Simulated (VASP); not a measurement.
Wanted: the native input for a VASP 6.6.1 run.

- Task: relaxation of cell and atoms
- Functional: PBE
- Potentials or basis: VASP PAW PBE potentials, release 64 (Al, As)
- Cutoff: 500 eV
- k mesh: 4 × 4 × 4
- Occupations: gaussian, width 0.2 eV
- Spin: no spin polarisation
- Dipole correction: no
- Further INCAR settings: ALGO = Normal; EDIFF = 1e-07; IBRION = 2; EDIFFG = -0.08; NSW = 36; ISIF = 3

The structure of AlAs4 lies in POSCAR:

```
AlAs4
1.0
   -3.2939267000      3.2939267000      3.2939267000
    3.2939267000     -3.2939267000      3.2939267000
    3.2939267000      3.2939267000     -3.2939267000
Al As
1 4
Direct
    0.0000000000      0.0000000000      0.0000000000
    0.3440000100      0.3440000100      0.3440000100
    0.6559999900      0.0000000000      0.0000000000
    0.0000000000      0.0000000000      0.6559999900
    0.0000000000      0.6559999900      0.0000000000
```

The cell was generated, and may not be a known phase.

These files were run (other wordings do the same):

INCAR

```
SYSTEM = AlAs4
ALGO = Normal ; EDIFF = 1E-7
EDIFFG = -0.08 ; ENCUT = 500
GGA = PE ; GGA_COMPAT = .FALSE.
IBRION = 2 ; ISIF = 3
ISMEAR = 0 ; LASPH = .TRUE.
LCHARG = .FALSE. ; LREAL = .FALSE.
LWAVE = .FALSE. ; NELM = 120
NELMIN = 4 ; NSW = 36
PREC = Accurate ; SIGMA = 0.2
```

KPOINTS

```
k-points
0
G
  4 4 4
  0 0 0
```

Potentials or basis: VASP PAW PBE potentials, release 64 (Al, As).

Run with:

```console
$ cat potpaw_PBE.64/Al/POTCAR potpaw_PBE.64/As/POTCAR > POTCAR
$ mpirun -np 1 vasp_std > vasp.out
```

It gave:

```yaml
Relaxed_volume: 21.73 Å³/atom
Relaxed_cell: a = 5.206 Å, b = 5.206 Å, c = 5.206 Å, α = 109.47°, β = 109.47°, γ = 109.47°
Space_group_after_relaxing_to_0.1_Å: Im-3m (No. 229)
Pressure_after_relaxing: 0.2 GPa
Largest_force_after_relaxing: 0.025 eV/Å
```

Caveat: the volume moved by over 15 % at a fixed basis, so the end points are rough; the highest band isn't always empty, so the run may have too few bands.

Run time: 7.3 min on 1 thread of Intel Xeon 8481C, on a shared host, peak memory 0.27 GiB.

A closer look at the VASP input:

The output of the VASP run above holds a warning:

```
Your highest band is occupied at some k-points! Unless you are
performing a calculation for an insulator or semiconductor, without
unoccupied bands, you have included TOO FEW BANDS!! Please increase
the parameter NBANDS in file INCAR to ensure that the highest band
is unoccupied at all k-points. It is always recommended to include
a few unoccupied bands to accelerate the convergence of
molecular-dynamics runs (even for insulators or semiconductors),
since the presence of unoccupied bands improves wavefunction
prediction and helps to suppress 'band-crossings'.
```

With 15 bands the highest one wasn't always empty. A run without an empty band can't tell whether further states should be occupied, and if they should, its results are off.

So the calculation was run again with this line in the INCAR, and nothing else changed:

```
NBANDS = 21
```

The warning no longer appears.

|  | first run | second run |
| --- | --- | --- |
| energy per atom, σ → 0 (eV) | -4.2194 | -4.2284 |
| relaxed volume per atom (Å³) | 21.73 | 21.74 |
| relaxed length of the first cell vector (Å) | 5.206 | 5.207 |

With the change the energy per atom falls by 0.0090 eV. As far as this setting goes, the second run's values are the better ones. But the second run ends far from its input cell, whose plane waves it kept, so it should be relaxed again from there. The other settings and the input cell are as before, and weren't tested.

Both runs used VASP 6.6.1, the later one in a build with local bug fixes that don't change this comparison. The second took 6.4 min on one core of an Intel Xeon 6975P-C, on a shared host.
